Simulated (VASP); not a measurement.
# MnO (Manganosite): structure and properties in VASP, part 2 of 11

What structure does MnO (Manganosite) take at this level, and what are its properties? The start is a cell from a database of measured crystal structures.

VASP 6.6.1, plane waves and PAW; the level of theory is named at each step.

So far, gap on the k-mesh (eV): step 2 (magnetic order: ferromagnetic) 0.483.

### 3. Magnetic order: antiferromagnetic, q = (0, 0, 1/2)

This step: LDA, DFT+U (Mn d 5 eV), spin-polarised from an antiferromagnetic start; plane waves and PAW (Mn_pv, O) (VASP 6.6.1).

System of this step: MnO (Manganosite). The structure is cubic, space group Fm-3m (No. 225). The conventional cell has a = 4.446 Å, b = 4.446 Å, c = 4.446 Å, α = 90.00°, β = 90.00°, γ = 90.00°. Nearest to Mn lie 6 O at 2.22 Å. Nearest to O lie 6 Mn at 2.22 Å. Farther neighbours and most contacts between anions are not listed.

Next, a pattern with opposite moments, which needs a doubled cell; q is given in the reciprocal vectors of the primitive cell.

Input file INCAR:

```
SYSTEM = MnO
PREC = Accurate
ENCUT = 520
EDIFF = 1E-06
NELM = 100
ISMEAR = 0
SIGMA = 0.05
LREAL = .FALSE.
ALGO = Normal
GGA = CA
NBANDS = 27
ISPIN = 2
MAGMOM = 4 -4 0 0
LDAU = .TRUE.
LDAUTYPE = 2
LDAUL = 2 -1
LDAUU = 5 0
LDAUJ = 0 0
LDAUPRINT = 1
LASPH = .TRUE.
LMAXMIX = 4
LORBIT = 11
LWAVE = .FALSE.
LCHARG = .FALSE.
KPAR = 4
ISIF = 2
```

Input file POSCAR:

```
MnO
1.0
    0.0000000000      2.2230000000      2.2230000000
    2.2230000000      0.0000000000      2.2230000000
    4.4460000000      4.4460000000      0.0000000000
Mn O
2 2
Direct
    0.0000000000      0.0000000000      0.0000000000
    0.0000000000      0.0000000000      0.5000000000
    0.5000000000      0.5000000000      0.2500000000
    0.5000000000      0.5000000000      0.7500000000
```

Input file KPOINTS:

```
Automatic mesh
0
Gamma
9 9 9
0 0 0
```

The projector-augmented-wave data sets are Mn_pv and O (LDA family, release 64).

On the command line:

```bash
$ mpirun -np 4 vasp_std
```

Output:

```text
[banner, memory and clock lines left out]
running    4 mpi-ranks, on    1 nodes
 distrk:  each k-point on    1 cores,    4 groups
 distr:  one band on    1 cores,    1 groups

 POSCAR found type information on POSCAR MnO
 POSCAR found :  2 types and       4 ions
 LDA part: xc-table for (Slater(with rela. corr.)+CA(PZ))
 , standard interpolation
 POSCAR, INCAR and KPOINTS ok, starting setup
 FFT: planning ... GRIDC
 FFT: planning ... GRID_SOFT
 FFT: planning ... GRID
 WAVECAR not read
 entering main loop
       N       E                     dE             d eps       ncg     rms          rms(c)
DAV:   1     0.449188362079E+03    0.44919E+03   -0.21672E+04  9396   0.173E+03
DAV:   2     0.598982005145E+01   -0.44320E+03   -0.42424E+03  9412   0.488E+02
DAV:   3    -0.320530330497E+02   -0.38043E+02   -0.37387E+02  9939   0.151E+02
DAV:   4    -0.329033184124E+02   -0.85029E+00   -0.84628E+00 10157   0.237E+01
DAV:   5    -0.329133477871E+02   -0.10029E-01   -0.10026E-01  9960   0.278E+00    0.205E+01
DAV:   6    -0.317118921198E+02    0.12015E+01   -0.29979E+01 10197   0.525E+01    0.200E+01
DAV:   7    -0.327206862307E+02   -0.10088E+01   -0.34664E+00  9326   0.235E+01    0.116E+01
DAV:   8    -0.326513596511E+02    0.69327E-01   -0.80532E-01 10156   0.631E+00    0.884E+00
DAV:   9    -0.327066884084E+02   -0.55329E-01   -0.10480E-01  9639   0.343E+00    0.135E+00
DAV:  10    -0.326992766551E+02    0.74118E-02   -0.34400E-02 10918   0.167E+00    0.364E-01
DAV:  11    -0.327005083984E+02   -0.12317E-02   -0.65499E-03  9629   0.665E-01    0.152E-01
DAV:  12    -0.327006541069E+02   -0.14571E-03   -0.37169E-04  9978   0.275E-01    0.778E-02
DAV:  13    -0.327006265615E+02    0.27545E-04   -0.76036E-05  9784   0.107E-01    0.556E-02
DAV:  14    -0.327006304515E+02   -0.38900E-05   -0.42392E-06  8804   0.277E-02    0.256E-02
DAV:  15    -0.327006310819E+02   -0.63043E-06   -0.94840E-07  5147   0.129E-02
   1 F= -.32700631E+02 E0= -.32700631E+02  d E =-.170044E-19  mag=    -0.0000
```

The job ended after 43 s (4 MPI ranks of Intel Xeon Platinum 8375C at 2.90GHz (Ice Lake), shared host; peak memory 1 GiB; 2.8 min of CPU time).

Parts of OUTCAR (step 3):

```text
  LATTYP: Found a trigonal (rhomboedric) cell.
 ALAT       =     5.4452156982
 COS(alpha) =     0.8333333333

 Subroutine GETGRP returns: Found 12 space group operations
 (whereof 12 operations were pure point group operations)

The static configuration has the point symmetry D_3d.

 Found     85 irreducible k-points:

   k-points           NKPTS =     85   k-points in BZ     NKDIM =     85   number of bands    NBANDS=     27

   dimension x,y,z NGX =    24 NGY =   24 NGZ =   48
   dimension x,y,z NGXF=    48 NGYF=   48 NGZF=   96

   ENCUT  =  520.0 eV  38.22 Ry    6.18 a.u.   5.85  5.85 11.69*2*pi/ulx,y,z

   NELECT =      38.0000    total number of electrons

atom =   1  type =  1  l = 2

 onsite density matrix

spin component  1

  0.9379 -0.0001 -0.0008 -0.0001  0.0000
 -0.0001  0.9379 -0.0004  0.0001  0.0007
 -0.0008 -0.0004  0.9774 -0.0004 -0.0000
 -0.0001  0.0001 -0.0004  0.9379 -0.0007
  0.0000  0.0007 -0.0000 -0.0007  0.9774

spin component  2

  0.0207  0.0001  0.0013  0.0001 -0.0000
  0.0001  0.0207  0.0006 -0.0001 -0.0011
  0.0013  0.0006  0.0796  0.0006 -0.0000
  0.0001 -0.0001  0.0006  0.0207  0.0011
 -0.0000 -0.0011 -0.0000  0.0011  0.0796

 occupancies and eigenvectors

  o =  0.0205  v =  0.0000  0.0000  0.0000  0.0000  0.0000 -0.5774  0.5774 -0.0000  0.5774 -0.0000      0.0000  0.0000  0.0000  0.0000  0.0000  0.0000  0.0000  0.0000  0.0000  0.0000
  o =  0.0208  v =  0.0000  0.0000  0.0000  0.0000  0.0000 -0.1757  0.6024  0.0058 -0.7781  0.0264      0.0000  0.0000  0.0000  0.0000  0.0000  0.0000  0.0000  0.0000  0.0000  0.0000
  o =  0.0208  v =  0.0000  0.0000  0.0000  0.0000  0.0000 -0.7971 -0.5507  0.0264 -0.2464 -0.0058      0.0000  0.0000  0.0000  0.0000  0.0000  0.0000  0.0000  0.0000  0.0000  0.0000
  o =  0.0797  v =  0.0000  0.0000  0.0000  0.0000  0.0000  0.0221  0.0103  0.9990  0.0117  0.0369      0.0000  0.0000  0.0000  0.0000  0.0000  0.0000  0.0000  0.0000  0.0000  0.0000
  o =  0.0797  v =  0.0000  0.0000  0.0000  0.0000  0.0000 -0.0008 -0.0195 -0.0369  0.0187  0.9990      0.0000  0.0000  0.0000  0.0000  0.0000  0.0000  0.0000  0.0000  0.0000  0.0000
  o =  0.9378  v =  0.3791  0.8156  0.0117 -0.4365 -0.0222  0.0000  0.0000  0.0000  0.0000  0.0000      0.0000  0.0000  0.0000  0.0000  0.0000  0.0000  0.0000  0.0000  0.0000  0.0000
  o =  0.9378  v = -0.7229 -0.0332 -0.0222 -0.6897 -0.0117  0.0000  0.0000  0.0000  0.0000  0.0000      0.0000  0.0000  0.0000  0.0000  0.0000  0.0000  0.0000  0.0000  0.0000  0.0000
  o =  0.9380  v = -0.5774  0.5774  0.0000  0.5774  0.0000  0.0000  0.0000  0.0000  0.0000  0.0000      0.0000  0.0000  0.0000  0.0000  0.0000  0.0000  0.0000  0.0000  0.0000  0.0000
  o =  0.9774  v =  0.0000  0.0178 -0.0000 -0.0178  0.9997  0.0000  0.0000  0.0000  0.0000  0.0000      0.0000  0.0000  0.0000  0.0000  0.0000  0.0000  0.0000  0.0000  0.0000  0.0000
  o =  0.9774  v =  0.0205  0.0102 -0.9997  0.0102 -0.0000  0.0000  0.0000  0.0000  0.0000  0.0000      0.0000  0.0000  0.0000  0.0000  0.0000  0.0000  0.0000  0.0000  0.0000  0.0000

atom =   2  type =  1  l = 2

 onsite density matrix

spin component  1

  0.0207  0.0001  0.0013  0.0001  0.0000
  0.0001  0.0207  0.0006 -0.0001 -0.0011
  0.0013  0.0006  0.0796  0.0006 -0.0000
  0.0001 -0.0001  0.0006  0.0207  0.0011
  0.0000 -0.0011 -0.0000  0.0011  0.0796

spin component  2

  0.9379 -0.0001 -0.0008 -0.0001 -0.0000
 -0.0001  0.9379 -0.0004  0.0001  0.0007
 -0.0008 -0.0004  0.9774 -0.0004 -0.0000
 -0.0001  0.0001 -0.0004  0.9379 -0.0007
 -0.0000  0.0007 -0.0000 -0.0007  0.9774

 occupancies and eigenvectors

  o =  0.0205  v =  0.5774 -0.5774 -0.0000 -0.5774  0.0000  0.0000  0.0000  0.0000  0.0000  0.0000      0.0000  0.0000  0.0000  0.0000  0.0000  0.0000  0.0000  0.0000  0.0000  0.0000
  o =  0.0208  v = -0.6651  0.0771  0.0220 -0.7423  0.0157  0.0000  0.0000  0.0000  0.0000  0.0000      0.0000  0.0000  0.0000  0.0000  0.0000  0.0000  0.0000  0.0000  0.0000  0.0000
  o =  0.0208  v =  0.4731  0.8125 -0.0157 -0.3395  0.0220  0.0000  0.0000  0.0000  0.0000  0.0000      0.0000  0.0000  0.0000  0.0000  0.0000  0.0000  0.0000  0.0000  0.0000  0.0000
  o =  0.0797  v =  0.0156 -0.0057  0.7068  0.0213  0.7068  0.0000  0.0000  0.0000  0.0000  0.0000      0.0000  0.0000  0.0000  0.0000  0.0000  0.0000  0.0000  0.0000  0.0000  0.0000
  o =  0.0797  v = -0.0156 -0.0213 -0.7068  0.0057  0.7068  0.0000  0.0000  0.0000  0.0000  0.0000      0.0000  0.0000  0.0000  0.0000  0.0000  0.0000  0.0000  0.0000  0.0000  0.0000
  o =  0.9378  v =  0.0000  0.0000  0.0000  0.0000  0.0000  0.7875  0.5796  0.0242  0.2079 -0.0066      0.0000  0.0000  0.0000  0.0000  0.0000  0.0000  0.0000  0.0000  0.0000  0.0000
  o =  0.9378  v =  0.0000  0.0000  0.0000  0.0000  0.0000 -0.2146  0.5747 -0.0066 -0.7893 -0.0242      0.0000  0.0000  0.0000  0.0000  0.0000  0.0000  0.0000  0.0000  0.0000  0.0000
  o =  0.9380  v =  0.0000  0.0000  0.0000  0.0000  0.0000 -0.5774  0.5774  0.0000  0.5774  0.0000      0.0000  0.0000  0.0000  0.0000  0.0000  0.0000  0.0000  0.0000  0.0000  0.0000
  o =  0.9774  v =  0.0000  0.0000  0.0000  0.0000  0.0000  0.0205  0.0102 -0.9997  0.0102 -0.0000      0.0000  0.0000  0.0000  0.0000  0.0000  0.0000  0.0000  0.0000  0.0000  0.0000
  o =  0.9774  v =  0.0000  0.0000  0.0000  0.0000  0.0000  0.0000  0.0178 -0.0000 -0.0178  0.9997      0.0000  0.0000  0.0000  0.0000  0.0000  0.0000  0.0000  0.0000  0.0000  0.0000

 E-fermi :   5.8690

 spin component 1
 k-point     1 :       0.0000    0.0000    0.0000
  band No.  band energies     occupation
    ...
     15       3.9626      1.00000
     16       3.9626      1.00000
     17       3.9645      1.00000
     18       4.9823      1.00000
     19       4.9823      1.00000
     20       7.4186      0.00000
     21      10.4046      0.00000
     22      10.5427      0.00000
     23      10.5427      0.00000
     24      11.1801      0.00000
    ...

 k-point     2 :       0.1111    0.0000    0.0000
  band No.  band energies     occupation
    ...
     15       3.4146      1.00000
     16       3.7513      1.00000
     17       3.8351      1.00000
     18       5.1166      1.00000
     19       5.1500      1.00000
     20       8.2013      0.00000
     21      10.1964      0.00000
     22      10.5026      0.00000
     23      10.6505      0.00000
     24      11.2490      0.00000
    ...

 k-point     3 :       0.2222    0.0000    0.0000
  band No.  band energies     occupation
    ...
     15       2.9030      1.00000
     16       3.5383      1.00000
     17       3.6744      1.00000
     18       5.2892      1.00000
     19       5.3263      1.00000
     20       9.4679      0.00000
     21       9.9311      0.00000
     22      10.7433      0.00000
     23      10.9276      0.00000
     24      11.3692      0.00000
    ...

 k-point     4 :       0.3333    0.0000    0.0000
  band No.  band energies     occupation
    ...
     15       2.8700      1.00000
     16       3.4908      1.00000
     17       3.5071      1.00000
     18       5.3012      1.00000
     19       5.3472      1.00000
     20       9.5291      0.00000
     21      10.5841      0.00000
     22      11.2226      0.00000
     23      11.2617      0.00000
     24      11.6147      0.00000
    ...

  Total       -1.8448460     -1.8448460     -1.8448460     -0.2382705      0.2382705      0.2382705
  in kB      -67.2654922    -67.2654922    -67.2654922     -8.6876517      8.6876517      8.6876517
  external PRESSURE =     -67.2654922 kB  Pullay stress =       0.0000000 kB

  energy-cutoff  :      520.00
  volume of cell :       43.94
      direct lattice vectors                 reciprocal lattice vectors
     0.000000000  2.223000000  2.223000000    -0.224921278  0.224921278  0.224921278
     2.223000000  0.000000000  2.223000000     0.224921278 -0.224921278  0.224921278
     4.446000000  4.446000000  0.000000000     0.112460639  0.112460639 -0.112460639

 POSITION                                       TOTAL-FORCE (eV/Angst)
 -----------------------------------------------------------------------------------
      0.00000      0.00000      0.00000         0.000000      0.000000      0.000000
      2.22300      2.22300      0.00000        -0.000000      0.000000      0.000000
      2.22300      2.22300      2.22300         0.000000     -0.000000     -0.000000
      4.44600      4.44600      2.22300        -0.000000     -0.000000     -0.000000
 -----------------------------------------------------------------------------------
    total drift:                                0.000000      0.000000     -0.000000

  FREE ENERGIE OF THE ION-ELECTRON SYSTEM (eV)
  ---------------------------------------------------
  free  energy   TOTEN  =       -32.7006310819 eV

  energy  without entropy=      -32.7006310819  energy(sigma->0) =      -32.70063108

 total charge
# of ion       s       p       d       tot
------------------------------------------
    1        0.214   6.188   4.969  11.370
    2        0.214   6.188   4.969  11.370
    3        1.543   3.430   0.000   4.972
    4        1.543   3.430   0.000   4.972
--------------------------------------------------
tot          3.512  19.234   9.939  32.685

 magnetization (x)
# of ion       s       p       d       tot
------------------------------------------
    1        0.014   0.015   4.537   4.566
    2       -0.014  -0.015  -4.537  -4.566
    3        0.000   0.000   0.000   0.000
    4        0.000   0.000   0.000   0.000
--------------------------------------------------
tot          0.000   0.000   0.000   0.000

[... 6 further parts left out ...]
```

At this level the cell is under a tension of 6.7 GPa, so at these settings it is away from equilibrium.

Numbers from this step:

| Item | Value |
| --- | --- |
| electronic steps | 15 |
| electrons | 38 |
| bands | 27 |
| irreducible k points | 85 |
| symmetry operations | 12 |
| free energy (TOTEN) | -32.70 eV |
| Fermi energy | 5.869 eV |
| pressure | -6.727 GPa |
| valence top at k | 0, 0, 0.4444 |
| least direct gap at k | 0, 0, 0 |
| gap on the k-mesh | 1.853 eV |
| least direct gap on the k-mesh | 2.436 eV |

Spin moment in the PAW sphere by atom:

```
atom  spin moment in the PAW sphere (μB)
 Mn1                                4.57
 Mn2                               -4.57
  O3                                0.00
  O4                                0.00
```

The energy lies -30.3 meV an atom from the first pattern. The run ends antiferromagnetic with a largest moment of 4.57 μB, and the mesh shows a gap of 1.85 eV.

[end of part 2 of 11]

[Lines on the potential files, build, host, timing and source positions are cut from VASP's logs without a mark.]

[Logs are printed without paths, hosts, clocks, repeated set-up lines and the standing remarks that a program may print on its own settings, such as how far it seeks lower states.]

[Hosts, paths, dates, database ids (printed as entryN), source tags and the programs' standing remarks are cut or masked in the printed files.]

[In band tables of VASP the shares of atoms and orbitals are scaled to a sum of 1 inside the atoms' spheres.]
